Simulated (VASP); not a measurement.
Write the native input for VASP 6.6.1 that does the following.

```yaml
Task: dielectric tensor
Functional: r2SCAN
Potentials_or_basis: VASP PAW PBE potentials, release 64 (Ga_d, N)
Cutoff: 520 eV
k_mesh: 8 × 8 × 8
Occupations: gaussian, width 0.01 eV
Spin: no spin polarisation
Dipole_correction: no
Further_INCAR_settings: ALGO = Normal; EDIFF = 1e-08
```

The structure of GaN lies in POSCAR:

```
GaN
1.0
    0.0000000000      2.3164211173      2.1730578193
    2.3164211173      0.0000000000      2.1730578193
    2.3164211173      2.3164211173      0.0000000000
Ga N
1 1
Direct
    0.0000000000      0.0000000000      0.0000000000
    0.2500000000      0.2500000000      0.2500000000
```

This cell differs from its parent crystal: epitaxial xy strain +3.0%.

These files were run (other wordings do the same):

INCAR

```
PREC     = Accurate       # precision mode
ENCUT    = 520            # plane-wave cutoff, eV
EDIFF    = 1E-8           # SCF threshold, eV
ISMEAR   = 0              # smearing method
SIGMA    = 0.01           # smearing width, eV
LREAL    = False          # projectors in reciprocal space
LASPH    = True           # aspherical terms in the spheres
NELM     = 60             # most SCF steps
ALGO     = Normal         # electronic algorithm
ISIF     = 2              # what is computed and relaxed
LWAVE    = False          # write WAVECAR
LCHARG   = False          # write CHGCAR
METAGGA  = R2SCAN         # meta-GGA
LMIXTAU  = True         
LCALCEPS = True
```

KPOINTS

```
regular mesh
0
Gamma
  8 8 8
```

Potentials or basis: VASP PAW PBE potentials, release 64 (Ga_d, N).

Command:

```sh
$ cat potpaw_PBE.64/Ga_d/POTCAR potpaw_PBE.64/N/POTCAR > POTCAR
$ mpirun -np 1 vasp_std > vasp.out
```

Results of the run:

```yaml
Band_gap_on_the_k_mesh: 1.81 eV
Electronic_dielectric_tensor_diagonal: 5.60, 5.60, 5.49
Born_charges_mean_of_the_diagonal: Ga +2.69; N -2.69 e
```

Caveat: the cell differs from its parent crystal (epitaxial xy strain +3.0%); the structure was generated, so it needn't be the stable form of GaN.

Run time: 15 min on 1 thread of Intel(R) Xeon(R) 6975P-C (Granite Rapids) (shared host), peak memory 0.42 GiB.

Checking the settings:

There is a warning in the output of the VASP run above:

```
One or more components of EFIELD_PEAD are too large for comfort. In
all probability, you are too near to the onset of Zener tunneling.
Possible SOLUTIONS:
) Choose a smaller electric field.
) Use a less dense grid of k-points.
```

The finite field is too strong for this gap and k mesh. Near the onset of Zener tunnelling the polarised state is no longer stable, and the response needn't be linear. A weaker field also needs a tight EDIFF, as the signal shrinks with it.

The run was repeated with this line in the INCAR, and nothing else changed:

```
EFIELD_PEAD = 0.002 0.002 0.002
```

The warning no longer appears.

|  | first run | second run |
| --- | --- | --- |
| electronic dielectric constant, mean of the diagonal | 5.56 | 5.50 |
| largest Born charge in size, mean of the diagonal (e) | 2.69 | 2.74 |

With the change the largest Born charge rises by 0.05 e and the dielectric constant falls by 0.06 (1.1 %). The weaker field's signal is nearer the noise of the electronic convergence, so the difference is a guide to the uncertainty rather than a correction.

Both runs used VASP 6.6.1, the later one in a build with local bug fixes that don't change this comparison. The second took 12 min on one core of an Intel Xeon 6975P-C, on a shared host.
